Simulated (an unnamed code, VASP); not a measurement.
# InSe: VASP beside the unnamed code, part 3 of 3

One calculation is typed for both programs; each brings its own data sets. How far apart do they land? The cell is taken from a series of runs on this material, whose earlier steps may have relaxed, scaled, displaced or heated it; both programs get it as it stands.

VASP 6.6.1 and the unnamed code.

So far: The starting structure; the unnamed code: zone-centre phonons, PBEsol; VASP: zone-centre phonons, PBEsol.

### 3. VASP: zone-centre phonons, PBEsol (continued)

Level of this step: PBEsol; plane waves and PAW (In_d, Se) (VASP).

Numbers of over 12 decimals in the logs are rounded to 6 here.

OUTCAR, selected parts (step 3):

```text
ion  position               nearest neighbor table
   1  0.333  0.667  0.363-   3 2.61   3 2.61   3 2.61   2 2.77
   2  0.333  0.667  0.282-   4 2.61   4 2.61   4 2.61   1 2.77
   3  0.667  0.333  0.403-   1 2.61   1 2.61   1 2.61
   4  0.667  0.333  0.242-   2 2.61   2 2.61   2 2.61

  LATTYP: Found a hexagonal cell.
 ALAT       =     3.8762034814
 C/A-ratio  =     8.7972574617

 Subroutine GETGRP returns: Found 12 space group operations
 (whereof  6 operations were pure point group operations)

The static configuration has the point symmetry C_3v.
 The point group associated with its full space group is D_3h.

 Found     12 irreducible k-points:

   k-points           NKPTS =     12   k-points in BZ     NKDIM =     12   number of bands    NBANDS=     25

   dimension x,y,z NGX =    28 NGY =   28 NGZ =  250
   dimension x,y,z NGXF=    56 NGYF=   56 NGZF=  500

   ENCUT  =  500.0 eV  36.75 Ry    6.06 a.u.   7.07  7.07 62.17*2*pi/ulx,y,z

   NELECT =      38.0000    total number of electrons

 k-points in reciprocal lattice and weights: Automatic mesh
   0.00000000  0.00000000  0.00000000       0.012
   0.11111111  0.00000000  0.00000000       0.074
   0.22222222 -0.00000000  0.00000000       0.074
   0.33333333 -0.00000000  0.00000000       0.074
   0.44444444 -0.00000000  0.00000000       0.074
   0.11111111  0.11111111  0.00000000       0.074
   0.22222222  0.11111111  0.00000000       0.148
   0.33333333  0.11111111  0.00000000       0.148
   0.44444444  0.11111111  0.00000000       0.074
   0.22222222  0.22222222  0.00000000       0.074
   0.33333333  0.22222222  0.00000000       0.148
   0.33333333  0.33333333  0.00000000       0.025

 dipolmoment           0.000000      0.000000      0.000001 electrons x Angstroem

 average (electrostatic) potential at core
       1-103.7651       2-103.7651       3 -60.7462       4 -60.7462

  Total        1.9975588      1.9975588      0.0347226      0.0000000      0.0000000      0.0000000
  in kB        7.2129433      7.2129433      0.1253792      0.0000000      0.0000000      0.0000000
  external PRESSURE =       4.8504219 kB  Pullay stress =       0.0000000 kB

  energy-cutoff  :      500.00
  volume of cell :      443.71
      direct lattice vectors                 reciprocal lattice vectors
     3.876203481  0.000000000  0.000000000     0.257984392  0.148947358  0.000000000
    -1.938101741  3.356890685  0.000000000     0.000000000  0.297894717  0.000000000
     0.000000000  0.000000000 34.099960000     0.000000000  0.000000000  0.029325548

 POSITION                                       TOTAL-FORCE (eV/Angst)
 -----------------------------------------------------------------------------------
     -0.00000      2.23793     12.38300         0.000000      0.000000     -0.019388
     -0.00000      2.23793      9.61700         0.000000      0.000000      0.019388
      1.93810      1.11896     13.73251         0.000000     -0.000000      0.020275
      1.93810      1.11896      8.26749        -0.000000     -0.000000     -0.020275
 -----------------------------------------------------------------------------------
    total drift:                                0.000000     -0.000000      0.000106

 Eigenvectors and eigenvalues of the dynamical matrix
 ----------------------------------------------------

   1 f  =    7.155658 THz    44.960326 2PiTHz  238.687064 cm-1    29.593411 meV
             X         Y         Z           dx          dy          dz
     -0.000000  2.237927 12.382999    -0.000000    0.000000    0.578418
     -0.000000  2.237927  9.617001    -0.000000    0.000000   -0.578418
      1.938102  1.118964 13.732511     0.000000   -0.000000   -0.406734
      1.938102  1.118964  8.267489     0.000000   -0.000000    0.406734

   2 f  =    6.472354 THz    40.667000 2PiTHz  215.894493 cm-1    26.767494 meV
             X         Y         Z           dx          dy          dz
     -0.000000  2.237927 12.382999    -0.000000   -0.000000    0.194685
     -0.000000  2.237927  9.617001    -0.000000   -0.000000    0.194685
      1.938102  1.118964 13.732511     0.000000    0.000000   -0.679778
      1.938102  1.118964  8.267489     0.000000    0.000000   -0.679778

   3 f  =    5.379478 THz    33.800257 2PiTHz  179.440071 cm-1    22.247723 meV
             X         Y         Z           dx          dy          dz
     -0.000000  2.237927 12.382999    -0.451854    0.000007   -0.000000
     -0.000000  2.237927  9.617001    -0.451854    0.000007    0.000000
      1.938102  1.118964 13.732511     0.543901   -0.000009    0.000000
      1.938102  1.118964  8.267489     0.543901   -0.000009    0.000000

   4 f  =    5.379478 THz    33.800257 2PiTHz  179.440071 cm-1    22.247723 meV
             X         Y         Z           dx          dy          dz
     -0.000000  2.237927 12.382999     0.000007    0.451854    0.000000
     -0.000000  2.237927  9.617001     0.000007    0.451854   -0.000000
      1.938102  1.118964 13.732511    -0.000009   -0.543901    0.000000
      1.938102  1.118964  8.267489    -0.000009   -0.543901   -0.000000

   5 f  =    5.267993 THz    33.099774 2PiTHz  175.721322 cm-1    21.786657 meV
             X         Y         Z           dx          dy          dz
     -0.000000  2.237927 12.382999    -0.440479    0.000003    0.000000
     -0.000000  2.237927  9.617001     0.440479   -0.000003   -0.000000
      1.938102  1.118964 13.732511     0.553153   -0.000004   -0.000000
      1.938102  1.118964  8.267489    -0.553153    0.000004   -0.000000

   6 f  =    5.267993 THz    33.099774 2PiTHz  175.721322 cm-1    21.786657 meV
             X         Y         Z           dx          dy          dz
     -0.000000  2.237927 12.382999     0.000003    0.440479   -0.000000
     -0.000000  2.237927  9.617001    -0.000003   -0.440479    0.000000
      1.938102  1.118964 13.732511    -0.000004   -0.553153   -0.000000
      1.938102  1.118964  8.267489     0.000004    0.553153    0.000000

   7 f  =    3.262560 THz    20.499267 2PiTHz  108.827276 cm-1    13.492856 meV
             X         Y         Z           dx          dy          dz
     -0.000000  2.237927 12.382999     0.000000   -0.000000   -0.406734
     -0.000000  2.237927  9.617001     0.000000    0.000000    0.406734
      1.938102  1.118964 13.732511    -0.000000   -0.000000   -0.578418
      1.938102  1.118964  8.267489    -0.000000    0.000000    0.578418

   8 f  =    1.108700 THz     6.966165 2PiTHz   36.982238 cm-1     4.585211 meV
             X         Y         Z           dx          dy          dz
     -0.000000  2.237927 12.382999    -0.553153    0.000024    0.000000
     -0.000000  2.237927  9.617001     0.553153   -0.000024    0.000000
      1.938102  1.118964 13.732511    -0.440479    0.000019    0.000000
      1.938102  1.118964  8.267489     0.440479   -0.000019   -0.000000

   9 f  =    1.108700 THz     6.966165 2PiTHz   36.982238 cm-1     4.585211 meV
             X         Y         Z           dx          dy          dz
     -0.000000  2.237927 12.382999     0.000024    0.553153   -0.000000
     -0.000000  2.237927  9.617001    -0.000024   -0.553153    0.000000
      1.938102  1.118964 13.732511     0.000019    0.440479   -0.000000
      1.938102  1.118964  8.267489    -0.000019   -0.440479    0.000000

  10 f/i=    0.004771 THz     0.029974 2PiTHz    0.159128 cm-1     0.019729 meV
             X         Y         Z           dx          dy          dz
     -0.000000  2.237927 12.382999    -0.449949    0.305572   -0.000000
     -0.000000  2.237927  9.617001    -0.449949    0.305572   -0.000000
      1.938102  1.118964 13.732511    -0.373802    0.253859   -0.000000
      1.938102  1.118964  8.267489    -0.373802    0.253859   -0.000000

  11 f/i=    0.004771 THz     0.029974 2PiTHz    0.159128 cm-1     0.019729 meV
             X         Y         Z           dx          dy          dz
     -0.000000  2.237927 12.382999     0.305572    0.449949    0.000000
     -0.000000  2.237927  9.617001     0.305572    0.449949   -0.000000
      1.938102  1.118964 13.732511     0.253859    0.373802    0.000000
      1.938102  1.118964  8.267489     0.253859    0.373802   -0.000000

  12 f/i=    2.839327 THz    17.840015 2PiTHz   94.709739 cm-1    11.742506 meV
             X         Y         Z           dx          dy          dz
     -0.000000  2.237927 12.382999    -0.000000    0.000000    0.679778
     -0.000000  2.237927  9.617001     0.000000    0.000000    0.679778
      1.938102  1.118964 13.732511     0.000000    0.000000    0.194685
      1.938102  1.118964  8.267489     0.000000    0.000000    0.194685

 ELASTIC MODULI CONTR FROM IONIC RELAXATION (kBar)
 Direction    XX          YY          ZZ          XY          YZ          ZX
 --------------------------------------------------------------------------------
 XX        -144.5666    -80.6763   -189.4426     -0.0000     -0.0000     -0.0000
 YY         -80.6763   -144.5666   -189.4426     -0.0000     -0.0000     -0.0000
 ZZ        -189.4426   -189.4426   -429.7302     -0.0000      0.0000     -0.0000
 XY          -0.0000     -0.0000     -0.0000    -31.9452      0.0000     -0.0000
 YZ           0.0000      0.0000      0.0000      0.0000    -88.4301     -0.0000
 ZX          -0.0000     -0.0000     -0.0000     -0.0000     -0.0000   -113.2305
 --------------------------------------------------------------------------------

 vacuum level on the upper side and lower side of the slab         2.403         2.403
```

The gap is read on the k-mesh alone, so it is an upper bound where the band edges lie off the mesh. Energies printed during the response cycles are not total energies of the cell. The PAW data sets were made with PBE, which is usual practice but a small mismatch for other functionals.

### 4. Side by side

Known differences besides the potentials themselves: fixed occupations in the unnamed code, narrow Gaussian smearing in VASP; the unnamed code cuts the interaction across the vacuum, VASP repeats the sheet with a dipole correction (LDIPOL); the data sets hold 58 valence electrons in the unnamed code (on its PAW soft_1 files) and 38 in VASP; the cutoff is 420 eV in the unnamed code and 500 eV in VASP; the unnamed code makes its cores anew for this functional, VASP keeps those of its PBE data sets. Total energies have different zeros and are not compared.

The two programs side by side:

| quantity | unnamed code | VASP | difference |
| --- | --- | --- | --- |
| frequency 1 of the sorted lists (cm⁻¹) | 0.0 | -94.7 | +94.7 |

That frequency is where the two lists differ most. Here are all the zone-centre modes by rising frequency (cm⁻¹; imaginary ones negative). Three are rigid translations and should lie at zero:

| program | modes |
| --- | --- |
| unnamed code | 0.0, 0.0, 0.0, 36.1, 36.1, 108.5, 175.3, 175.3, 179.0, 179.0, 212.1, 238.0 |
| VASP | -94.7, -0.2, -0.2, 37.0, 37.0, 108.8, 175.7, 175.7, 179.4, 179.4, 215.9, 238.7 |

Not compared: the zone-centre modes one by one (VASP has an acoustic mode far from zero). Where the cell holds vacuum, a pressure given here is an average over it and none of the material.

### 5. What came out

```json
{
  "difference in frequency 1 of the sorted lists (zone-centre phonons, PBEsol)": "95 cm⁻¹"
}
```

**Reading.** The difference in frequency 1 of the sorted lists is 95 cm⁻¹ (zone-centre phonons, PBEsol). The data sets hold unlike numbers of valence electrons (58 in the unnamed code and 38 in VASP), so part of the differences may come from the potentials. What causes the difference of the zone-centre phonons, PBEsol pair stays open here. Such differences can come from data sets, numerical settings and the points named under the comparisons, not from the functional's error against experiment.

### Going back: the dipole correction in a response run

The input of VASP's phonon run of InSe at PBEsol combines linear response (IBRION = 8) with the dipole correction (LDIPOL). VASP doesn't warn of that, but in this version the combination can spoil the modes that move atoms along the normal. The modes show it: a free slab can be moved in any direction at no cost, so three of them must be zero, yet only two lie within 10 cm⁻¹ of zero.

The rerun leaves the dipole correction out. Changes to INCAR:

```diff
-LDIPOL = .TRUE.
-IDIPOL = 3
-DIPOL = 0.5 0.5 0.323
-LVHAR = .TRUE.
-KPAR = 2
+KPAR = 4
```

KPAR shares the k points among the ranks. The runs of the test:

| run | LDIPOL |
| --- | --- |
| first run | on |
| rerun | off |
| finite displacements | on |

The modes in cm⁻¹, with imaginary ones negative and each column sorted, so that a row need not be the same vibration throughout:

| no. | first run | rerun | finite displacements | unnamed code, unchanged |
| --- | --- | --- | --- | --- |
| 1 | -94.7 | -0.3 | -0.2 | 0.0 |
| 2 | -0.2 | -0.2 | -0.1 | 0.0 |
| 3 | -0.2 | -0.2 | -0.1 | 0.0 |
| 4 | 37.0 | 37.0 | 36.5 | 36.1 |
| 5 | 37.0 | 37.0 | 36.5 | 36.1 |
| 6 | 108.8 | 108.7 | 108.7 | 108.5 |
| 7 | 175.7 | 175.7 | 175.7 | 175.3 |
| 8 | 175.7 | 175.7 | 175.7 | 175.3 |
| 9 | 179.4 | 179.4 | 179.4 | 179.0 |
| 10 | 179.4 | 179.4 | 179.4 | 179.0 |
| 11 | 215.9 | 212.4 | 212.7 | 212.1 |
| 12 | 238.7 | 238.7 | 238.7 | 238.0 |

Finite displacements (IBRION = 6) are an independent check, and do work with the dipole correction. Row by row, the rerun and that check differ by at most 0.5 cm⁻¹. The first run was on 2 MPI ranks of Intel Xeon 6975P-C (Granite Rapids), shared host. The new runs used another build of VASP 6.6.1, on 4 MPI ranks of AMD EPYC (Zen 4) in a virtual machine, shared host.

Row by row, the first run and the rerun differ most at no. 1 (-94.7 against -0.3 cm⁻¹). Row by row, the rerun and the unnamed code differ by at most 0.9 cm⁻¹. These values supersede the first ones. Other numbers and conclusions above still rest on the first settings, and may be off too.

[Lines on the potential files, build, host, timing and source positions are cut from VASP's logs without a mark.]

[Logs are printed without paths, hosts, clocks, repeated set-up lines and the standing remarks that a program may print on its own settings, such as how far it seeks lower states.]

[Hosts, paths, dates, database ids (printed as entryN), source tags and the programs' standing remarks are cut or masked in the printed files.]

[VASP runs that did not converge can be left out without a line of their own.]
